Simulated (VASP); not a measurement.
# HfZrSe3 (Pm-3m) in VASP: notebook

Runs on HfZrSe3. Level: PBE. Tasks: relaxation of cell and atoms.

Program: VASP 6.6.1. These are calculated values, not measurements. Logs are shortened: lines on timing, memory, paths and dates and some standing lists are left out, and cuts for length are marked.

**1. The cell of the first run**

Symmetry: Pm-3m, No. 221, cubic system. Conventional cell: a = 4.614 Å, b = 4.614 Å, c = 4.614 Å, α = 90.00°, β = 90.00°, γ = 90.00°. Within 3.0 Å of Zr (site symmetry m-3m) lie 6 Se at 2.31 Å. Within 4.3 Å of Hf (site symmetry m-3m) lie 12 Se at 3.26 Å and 8 Zr at 4.00 Å. Se (site symmetry 4/mmm) has 2 Zr at 2.31 Å within 3.0 Å.

The cell was generated, and may not be a known phase.

**2. Relaxation of cell and atoms, PBE**

Input file INCAR:

```
SYSTEM = HfZrSe3
ALGO = Normal ; EDIFF = 1E-7
EDIFFG = -0.08 ; ENCUT = 500
GGA = PE ; GGA_COMPAT = .False.
IBRION = 2 ; ISIF = 3
ISMEAR = 0 ; LASPH = .True.
LCHARG = .False. ; LREAL = .False.
LWAVE = .False. ; NELM = 120
NELMIN = 4 ; NSW = 36
PREC = Accurate ; SIGMA = 0.15
```

Input file KPOINTS:

```
k-points
0
Gamma
  3 3 3
  0 0 0
```

Input file POSCAR:

```
HfZrSe3
1.0
    4.6137766700      0.0000000000      0.0000000000
    0.0000000000      4.6137766700      0.0000000000
    0.0000000000      0.0000000000      4.6137766700
Zr Hf Se
1 1 3
Direct
    0.5000000000      0.5000000000      0.5000000000
    0.0000000000      0.0000000000      0.0000000000
    0.5000000000      0.5000000000      0.0000000000
    0.0000000000      0.5000000000      0.5000000000
    0.5000000000      0.0000000000      0.5000000000
```

Potentials or basis: VASP PAW PBE potentials, release 64 (Zr_sv, Hf_pv, Se).

Started as:

```bash
$ cat potpaw_PBE.64/Zr_sv/POTCAR potpaw_PBE.64/Hf_pv/POTCAR potpaw_PBE.64/Se/POTCAR > POTCAR
$ mpirun -np 1 vasp_std > vasp.out
```

OUTCAR:

```text
SYSTEM = HfZrSe3
   EDIFF = 1E-7
   EDIFFG = -0.08
   ENCUT = 500
   GGA = PE
   IBRION = 2
   ISIF = 3
   ISMEAR = 0
   LASPH = .True.
   LREAL = .False.
   NELM = 120
   NELMIN = 4
   NSW = 36
   PREC = Accurate

 ion  position               nearest neighbor table
   1  0.500  0.500  0.500-   3 2.31   4 2.31   5 2.31   3 2.31   5 2.31   4 2.31
   2  0.000  0.000  0.000-   3 3.26   4 3.26   5 3.26   4 3.26   5 3.26   3 3.26   4 3.26   4 3.26
                             3 3.26   5 3.26   5 3.26   3 3.26
   3  0.500  0.500  0.000-   1 2.31   1 2.31   2 3.26   2 3.26   2 3.26   2 3.26
   4  0.000  0.500  0.500-   1 2.31   1 2.31   2 3.26   2 3.26   2 3.26   2 3.26
   5  0.500  0.000  0.500-   1 2.31   1 2.31   2 3.26   2 3.26   2 3.26   2 3.26

  LATTYP: Found a simple cubic cell.
 ALAT       =     4.6137766700

  Lattice vectors:

 A1 = (   4.6137766700,   0.0000000000,   0.0000000000)
 A2 = (   0.0000000000,   4.6137766700,   0.0000000000)
 A3 = (   0.0000000000,   0.0000000000,   4.6137766700)

Analysis of symmetry for initial positions (statically):
=====================================================================
 Subroutine PRICEL returns:
 Original cell was already a primitive cell.

 Routine SETGRP: Setting up the symmetry group for a
 simple cubic supercell.

 Subroutine GETGRP returns: Found 48 space group operations
 (whereof 48 operations were pure point group operations)
 out of a pool of 48 trial point group operations.

The static configuration has the point symmetry O_h .

Analysis of symmetry for dynamics (positions and initial velocities):
=====================================================================
 Subroutine PRICEL returns:
 Original cell was already a primitive cell.

 Routine SETGRP: Setting up the symmetry group for a
 simple cubic supercell.

 Subroutine GETGRP returns: Found 48 space group operations
 (whereof 48 operations were pure point group operations)
 out of a pool of 48 trial point group operations.

The dynamic configuration has the point symmetry O_h .

 Subroutine INISYM returns: Found 48 space group operations
 (whereof 48 operations are pure point group operations),
 and found     1 'primitive' translations

----------------------------------------------------------------------------------------

                                     Primitive cell

  volume of cell :      98.2132

  direct lattice vectors                    reciprocal lattice vectors
     4.613776670  0.000000000  0.000000000     0.216742177  0.000000000  0.000000000
     0.000000000  4.613776670  0.000000000     0.000000000  0.216742177  0.000000000
     0.000000000  0.000000000  4.613776670     0.000000000  0.000000000  0.216742177

  length of vectors
[... 55 lines left out ...]
   NGX,Y,Z   is equivalent  to a cutoff of  12.97, 12.97, 12.97 a.u.
   NGXF,Y,Z  is equivalent  to a cutoff of  25.94, 25.94, 25.94 a.u.
 SYSTEM =  HfZrSe3
   PREC   = accura    normal or accurate (medium, high low for compatibility)
   ISTART =      0    job   : 0-new  1-cont  2-samecut
   ICHARG =      2    charge: 1-file 2-atom 10-const
   ISPIN  =      1    spin polarized calculation?
   LNONCOLLINEAR =      F non collinear calculations
   LSORBIT =      F    spin-orbit coupling
   LASPH  =      T    aspherical Exc in radial PAW
   ENCUT  =  500.0 eV  36.75 Ry    6.06 a.u.   8.41  8.41  8.41*2*pi/ulx,y,z
   NELM   =    120;   NELMIN=  4; NELMDL= -5     # of ELM steps
   EDIFF  = 0.1E-06   stopping-criterion for ELM
   LREAL  =      F    real-space projection
   EDIFFG = -.8E-01   stopping-criterion for IOM
   NSW    =     36    number of steps for IOM
   IBRION =      2    ionic relax: 0-MD 1-quasi-New 2-CG
   NFREE  =      1    steps in history (QN), initial steepest desc. (CG)
   ISIF   =      3    stress and relaxation
   ISYM   =      2    0-nonsym 1-usesym 2-fastsym
   POTIM  = 0.5000    time-step for ionic-motion
   TEBEG  =    0.0;   TEEND  =   0.0 temperature during run
   PSTRESS=    0.0 pullay stress
   NELECT =      40.0000    total number of electrons
   NUPDOWN=      -1.0000    fix difference up-down
   EMIN   =  10.00;   EMAX   =-10.00  energy-range for DOS
   EFERMI =   0.00;   METHOD = LEGACY
   ISMEAR =     0;   SIGMA  =   0.15  broadening in eV -4-tet -1-fermi 0-gaus
   EFERMI_NEDOS =   21; number of points for ismear=-14 and -15
   IALGO  =     38    algorithm
   IMIX   =      4    mixing-type and parameters
     AMIX     =   0.40;   BMIX     =  1.00
     AMIX_MAG =   1.60;   BMIX_MAG =  1.00
  volume/ion in A,a.u.               =      19.64       132.56
  Fermi-wavevector in a.u.,A,eV,Ry     =   1.213496  2.293174 20.035557  1.472572
  Thomas-Fermi vector in A             =   2.348946
   LORBIT       =      0    0 simple, 1 ext, 2 COOP (PROOUT), +10 PAW based schemes
   GGA     = PE    functional components
   LHFCALC =     F    Hartree Fock is set to
   AEXX    =    0.0000 exact exchange contribution
   IVDW    =     0    specifies the selected vdW correction
   LEPSILON=     F    determine dielectric tensor
   LRPA    =     F    only Hartree local field effects (RPA)
 conjugate gradient relaxation of ions
 non-spin polarized calculation
 Gauss-broadening in eV      SIGMA  =   0.15
  energy-cutoff  :      500.00
  volume of cell :       98.21
 maximum number of plane-waves:      2517
 NGX is ok and might be reduce to    36

--------------------------------------- Ionic step        1  -------------------------------------------

 number of electron      40.0000007 magnetization

 Free energy of the ion-electron system (eV)
  ---------------------------------------------------
  ext. energy  EPLUGINS =         0.00000000
  ---------------------------------------------------
  free energy    TOTEN  =       -26.24636800 eV

  energy without entropy =      -26.19580347  energy(sigma->0) =      -26.22108573

 E-fermi :   7.6749     XC(G=0): -10.9838

 val. band max:        7.6560828922   @ k =   0.3333   0.3333   0.0000
 cond. band min:       7.7691016614   @ k =   0.3333   0.0000   0.0000
 fundamental gap:      0.1130187693
 Fermi energy:         7.6748712366

 k-point     1 :       0.0000    0.0000    0.0000
  band No.  band energies     occupation
      1     -41.0295      2.00000
      2     -25.3330      2.00000
      3     -25.3330      2.00000
      4     -25.3330      2.00000
      5     -19.6069      2.00000
      6     -19.6069      2.00000
[... 213 lines left out ...]
--------------------------------------- Ionic step        4  -------------------------------------------

 number of electron      39.9999992 magnetization

 Free energy of the ion-electron system (eV)
  ---------------------------------------------------
  ext. energy  EPLUGINS =         0.00000000
  ---------------------------------------------------
  free energy    TOTEN  =       -29.62764783 eV

  energy without entropy =      -29.56597590  energy(sigma->0) =      -29.59681186

 E-fermi :   4.6574     XC(G=0):  -9.5929

 val. band max:        4.6558413705   @ k =   0.3333   0.3333   0.0000
 cond. band min:       4.7324785112   @ k =   0.3333   0.0000   0.0000
 fundamental gap:      0.0766371407
 Fermi energy:         4.6574369660

 k-point     1 :       0.0000    0.0000    0.0000
  band No.  band energies     occupation
      1     -45.0367      2.00000
      2     -28.8267      2.00000
      3     -28.8267      2.00000
      4     -28.8267      2.00000
      5     -23.1698      2.00000
      6     -23.1698      2.00000
[... 129 lines left out ...]
  FREE ENERGIE OF THE ION-ELECTRON SYSTEM (eV)
  ---------------------------------------------------
  free  energy   TOTEN  =       -29.6276478281 eV

  energy  without entropy=      -29.5659758999  energy(sigma->0) =      -29.59681186

 reached required accuracy - stopping structural energy minimisation
```

CONTCAR:

```text
HfZrSe3
   1.00000000000000
     5.1133312341695891   -0.0000000000000000   -0.0000000000000000
    -0.0000000000000000    5.1133312341695891   -0.0000000000000000
     0.0000000000000000    0.0000000000000000    5.1133312341695891
  Zr              Hf              Se
     1     1     3
Direct
     0.5000000000000000    0.5000000000000000    0.5000000000000000
     0.0000000000000000    0.0000000000000000    0.0000000000000000
     0.5000000000000000    0.5000000000000000    0.0000000000000000
     0.0000000000000000    0.5000000000000000    0.5000000000000000
     0.5000000000000000    0.0000000000000000    0.5000000000000000

  0.00000000E+00  0.00000000E+00  0.00000000E+00
  0.00000000E+00  0.00000000E+00  0.00000000E+00
  0.00000000E+00  0.00000000E+00  0.00000000E+00
  0.00000000E+00  0.00000000E+00  0.00000000E+00
  0.00000000E+00  0.00000000E+00  0.00000000E+00
```

Run time: 3.3 min. Hardware: 1 thread of Intel Xeon (Emerald Rapids), shared host; peak memory 0.21 GiB.

Results:

```yaml
Free_energy: -29.6276 eV
Relaxed_volume: 26.74 Å³/atom
Relaxed_cell: a = 5.113 Å, b = 5.113 Å, c = 5.113 Å, α = 90.00°, β = 90.00°, γ = 90.00°
Space_group_after_relaxing_to_0.1_Å: Pm-3m (No. 221)
Energy_gained_by_relaxing: 676.3 meV/atom
Ionic_steps: 4
Pressure_after_relaxing: -0.4 GPa
```

Step by step:
```csv
step,energy change (eV),largest force (eV/Å),pressure (GPa),volume (Å³)
1,0.0000,0.0000,40.38,98.21
2,-0.8963,0.0000,-11.02,186.71
3,-3.3737,0.0000,-1.16,135.25
4,-3.3813,0.0000,-0.39,133.69
```

Final structure:
```
CELL_PARAMETERS angstrom
5.11333 0.00000 0.00000
0.00000 5.11333 0.00000
0.00000 0.00000 5.11333
ATOMIC_POSITIONS crystal
Zr 0.50000 0.50000 0.50000
Hf 0.00000 0.00000 0.00000
Se 0.50000 0.50000 0.00000
Se 0.00000 0.50000 0.50000
Se 0.50000 0.00000 0.50000
```

Levels at points of the mesh, in eV from the Fermi level:
| k point | band 18 | band 19 | band 20 | band 21 | band 22 | band 23 |
| --- | --- | --- | --- | --- | --- | --- |
| (0.00, 0.00, 0.00) | -1.10 | -1.10 | -1.10 | -0.76 | -0.76 | -0.76 |

Caveat: the k points lie up to 0.41 Å⁻¹ apart in the final cell; the volume moved by over 15 % at a fixed basis, so the end points are rough; the highest band isn't always empty, so the run may have too few bands; spin-orbit coupling is left out, which moves the levels of the heavy elements.

**3. Relaxation of cell and atoms, PBE**

This run uses another cell than the first one, of 23.93 Å³/atom.

Input file INCAR:

```
ALGO     = Normal         # electronic algorithm
EDIFF    = 1E-7           # SCF threshold, eV
EDIFFG   = -0.08          # ionic threshold
ENCUT    = 500            # plane-wave cutoff, eV
GGA      = PE             # functional
GGA_COMPAT= False        
IBRION   = 2              # ionic algorithm
ISIF     = 3              # what is computed and relaxed
ISMEAR   = 0              # smearing method
LASPH    = True           # aspherical terms in the spheres
LCHARG   = False          # write CHGCAR
LREAL    = False          # projectors in reciprocal space
LWAVE    = False          # write WAVECAR
NELM     = 120            # most SCF steps
NELMIN   = 4            
NSW      = 36             # ionic steps
PREC     = Accurate       # precision mode
SIGMA    = 0.15           # smearing width, eV
```

Input file KPOINTS:

```
k-points
0
Gamma
  3 3 3
```

Input file POSCAR:

```
HfZrSe3
1.0
    4.9278757400      0.0000000000      0.0000000000
    0.0000000000      4.9278757400      0.0000000000
    0.0000000000      0.0000000000      4.9278757400
Zr Hf Se
1 1 3
Direct
    0.0000000000      0.0000000000      0.0000000000
    0.5000000000      0.5000000000      0.5000000000
    0.5000000000      0.5000000000      0.0000000000
    0.5000000000      0.0000000000      0.5000000000
    0.0000000000      0.5000000000      0.5000000000
```

Potentials or basis: VASP PAW PBE potentials, release 64 (Zr_sv, Hf_pv, Se).

Started as:

```bash
$ cat potpaw_PBE.64/Zr_sv/POTCAR potpaw_PBE.64/Hf_pv/POTCAR potpaw_PBE.64/Se/POTCAR > POTCAR
$ mpirun -np 1 vasp_std > vasp.out
```

OUTCAR:

```text
EDIFF = 1E-7
   EDIFFG = -0.08
   ENCUT = 500
   GGA = PE
   IBRION = 2
   ISIF = 3
   ISMEAR = 0
   LASPH = True
   LREAL = False
   NELM = 120
   NELMIN = 4
   NSW = 36
   PREC = Accurate

 ion  position               nearest neighbor table
   1  0.000  0.000  0.000-
   2  0.500  0.500  0.500-   3 2.46   4 2.46   5 2.46   3 2.46   4 2.46   5 2.46
   3  0.500  0.500  0.000-   2 2.46   2 2.46
   4  0.500  0.000  0.500-   2 2.46   2 2.46
   5  0.000  0.500  0.500-   2 2.46   2 2.46

  LATTYP: Found a simple cubic cell.
 ALAT       =     4.9278757400

  Lattice vectors:

 A1 = (   4.9278757400,   0.0000000000,   0.0000000000)
 A2 = (   0.0000000000,   4.9278757400,   0.0000000000)
 A3 = (   0.0000000000,   0.0000000000,   4.9278757400)

Analysis of symmetry for initial positions (statically):
=====================================================================
 Subroutine PRICEL returns:
 Original cell was already a primitive cell.

 Routine SETGRP: Setting up the symmetry group for a
 simple cubic supercell.

 Subroutine GETGRP returns: Found 48 space group operations
 (whereof 48 operations were pure point group operations)
 out of a pool of 48 trial point group operations.

The static configuration has the point symmetry O_h .

Analysis of symmetry for dynamics (positions and initial velocities):
=====================================================================
 Subroutine PRICEL returns:
 Original cell was already a primitive cell.

[... 129 lines left out ...]
 NGX is ok and might be reduce to    36

--------------------------------------- Ionic step        1  -------------------------------------------

 number of electron      40.0000008 magnetization

 Free energy of the ion-electron system (eV)
  ---------------------------------------------------
  ext. energy  EPLUGINS =         0.00000000
  ---------------------------------------------------
  free energy    TOTEN  =       -30.17404630 eV

  energy without entropy =      -30.07833174  energy(sigma->0) =      -30.12618902

 E-fermi :   5.7113     XC(G=0): -10.0339

 val. band max:        5.6999002023   @ k =   0.3333   0.0000   0.0000
 cond. band min:       5.7199014929   @ k =   0.3333   0.3333   0.3333
 fundamental gap:      0.0200012905
 Fermi energy:         5.7112586490

 k-point     1 :       0.0000    0.0000    0.0000
  band No.  band energies     occupation
      1     -45.2068      2.00000
      2     -25.6870      2.00000
      3     -25.6870      2.00000
      4     -25.6870      2.00000
      5     -23.1469      2.00000
      6     -23.1469      2.00000
[... 174 lines left out ...]
--------------------------------------- Ionic step        3  -------------------------------------------

 number of electron      39.9999993 magnetization

 Free energy of the ion-electron system (eV)
  ---------------------------------------------------
  ext. energy  EPLUGINS =         0.00000000
  ---------------------------------------------------
  free energy    TOTEN  =       -30.42581595 eV

  energy without entropy =      -30.32312750  energy(sigma->0) =      -30.37447173

 E-fermi :   4.9119     XC(G=0):  -9.6403

 val. band max:        4.9088686912   @ k =   0.3333   0.0000   0.0000
 cond. band min:       5.0476464586   @ k =   0.3333   0.3333   0.3333
 fundamental gap:      0.1387777675
 Fermi energy:         4.9118539334

 k-point     1 :       0.0000    0.0000    0.0000
  band No.  band energies     occupation
      1     -46.0824      2.00000
      2     -26.7734      2.00000
      3     -26.7734      2.00000
      4     -26.7734      2.00000
      5     -24.0188      2.00000
      6     -24.0188      2.00000
[... 129 lines left out ...]
  FREE ENERGIE OF THE ION-ELECTRON SYSTEM (eV)
  ---------------------------------------------------
  free  energy   TOTEN  =       -30.4258159519 eV

  energy  without entropy=      -30.3231274988  energy(sigma->0) =      -30.37447173

 reached required accuracy - stopping structural energy minimisation
```

OSZICAR:

```text
N       E                     dE             d eps       ncg     rms          rms(c)
DAV:   1     0.260044247544E+03    0.26004E+03   -0.19418E+04   192   0.147E+03
DAV:   2    -0.171560172808E+02   -0.27720E+03   -0.27486E+03   240   0.337E+02
DAV:   3    -0.335299014993E+02   -0.16374E+02   -0.16255E+02   304   0.697E+01
[... 61 lines left out ...]
DAV:  10    -0.304258143558E+02    0.84479E-06   -0.76301E-05   304   0.239E-02    0.502E-03
DAV:  11    -0.304258153545E+02   -0.99864E-06   -0.10074E-05   272   0.850E-03    0.211E-03
DAV:  12    -0.304258158091E+02   -0.45467E-06   -0.21070E-06   184   0.338E-03    0.712E-04
DAV:  13    -0.304258159151E+02   -0.10599E-06   -0.67523E-07   168   0.169E-03    0.350E-04
DAV:  14    -0.304258159519E+02   -0.36808E-07   -0.19787E-07   144   0.992E-04
   3 F= -.30425816E+02 E0= -.30374472E+02  d E =-.251770E+00
```

CONTCAR:

```text
HfZrSe3
   1.00000000000000
     5.0761379778975808   -0.0000000000000000   -0.0000000000000000
     0.0000000000000000    5.0761379778975808   -0.0000000000000000
     0.0000000000000000   -0.0000000000000000    5.0761379778975808
  Zr              Hf              Se
     1     1     3
Direct
     0.0000000000000000    0.0000000000000000    0.0000000000000000
     0.5000000000000000    0.5000000000000000    0.5000000000000000
     0.5000000000000000    0.5000000000000000    0.0000000000000000
     0.5000000000000000    0.0000000000000000    0.5000000000000000
     0.0000000000000000    0.5000000000000000    0.5000000000000000

  0.00000000E+00  0.00000000E+00  0.00000000E+00
  0.00000000E+00  0.00000000E+00  0.00000000E+00
  0.00000000E+00  0.00000000E+00  0.00000000E+00
  0.00000000E+00  0.00000000E+00  0.00000000E+00
  0.00000000E+00  0.00000000E+00  0.00000000E+00
```

Run time: 88 s. Hardware: 1 thread of Intel Xeon (Emerald Rapids), shared host; peak memory 0.22 GiB.

What came out:

```
Free energy                           : -30.4258 eV
Relaxed volume                        : 26.16 Å³/atom
Relaxed cell                          : a = 5.076 Å, b = 5.076 Å, c = 5.076 Å, α = 90.00°, β = 90.00°, γ = 90.00°
Space group after relaxing (to 0.1 Å) : Pm-3m (No. 221)
Energy gained by relaxing             : 50.4 meV/atom
Ionic steps                           : 3
Pressure after relaxing               : -0.1 GPa
```

Step by step:
```csv
step,energy change (eV),largest force (eV/Å),pressure (GPa),volume (Å³)
1,0.0000,0.0000,7.91,119.67
2,-0.0776,0.0000,-4.89,141.33
3,-0.2518,0.0000,-0.06,130.80
```

Final structure:
```
CELL_PARAMETERS angstrom
5.07614 0.00000 0.00000
0.00000 5.07614 0.00000
0.00000 0.00000 5.07614
ATOMIC_POSITIONS crystal
Zr 0.00000 0.00000 0.00000
Hf 0.50000 0.50000 0.50000
Se 0.50000 0.50000 0.00000
Se 0.50000 0.00000 0.50000
Se 0.00000 0.50000 0.50000
```

Levels at points of the mesh, in eV from the Fermi level:
```tsv
k point	band 16	band 17	band 18	band 19	band 20	band 21	band 22	band 23	band 24
(0.00, 0.00, 0.00)	-2.02	-1.18	-1.18	-1.18	-0.75	-0.75	-0.75	-0.44	-0.44
```

Caveat: the k points lie up to 0.41 Å⁻¹ apart in the final cell; the highest band isn't always empty, so the run may have too few bands; spin-orbit coupling is left out, which moves the levels of the heavy elements.

A second look at the settings:

There is a warning in the output of the VASP runs behind these results:

```
Your highest band is occupied at some k-points! Unless you are
performing a calculation for an insulator or semiconductor, without
unoccupied bands, you have included TOO FEW BANDS!! Please increase
the parameter NBANDS in file INCAR to ensure that the highest band
is unoccupied at all k-points. It is always recommended to include
a few unoccupied bands to accelerate the convergence of
molecular-dynamics runs (even for insulators or semiconductors),
since the presence of unoccupied bands improves wavefunction
prediction and helps to suppress 'band-crossings'.
```

With so few bands the highest one wasn't always empty. A run without an empty band can't tell whether further states should be occupied, and if they should, its results are off.

The runs in the next table were repeated with the change shown and all else as before. The warning no longer appears.

| run | change | quantity | first run | second run |
| --- | --- | --- | --- | --- |
| HfZrSe3, PBE, 3×3×3 mesh, input cell of 19.64 Å³ per atom | NBANDS default → 34 | energy per atom, σ → 0 (eV) | -5.9194 | -5.9253 |
| HfZrSe3, PBE, 3×3×3 mesh, input cell of 23.93 Å³ per atom | NBANDS default → 34 | energy per atom, σ → 0 (eV) | -6.0749 | -6.0808 |

As far as this setting goes, the second runs' values are the better ones. But at least one second run ends far from its input cell, whose plane waves it kept, so it should be relaxed again from there. The other settings and the input cells are as before, and weren't tested. What the text above works out from the first values needs another look.

All runs used VASP 6.6.1, the later ones in a build with local bug fixes that don't change this comparison. The second runs took 48 s to 70 s each on one core of an Intel Xeon, on a shared host.
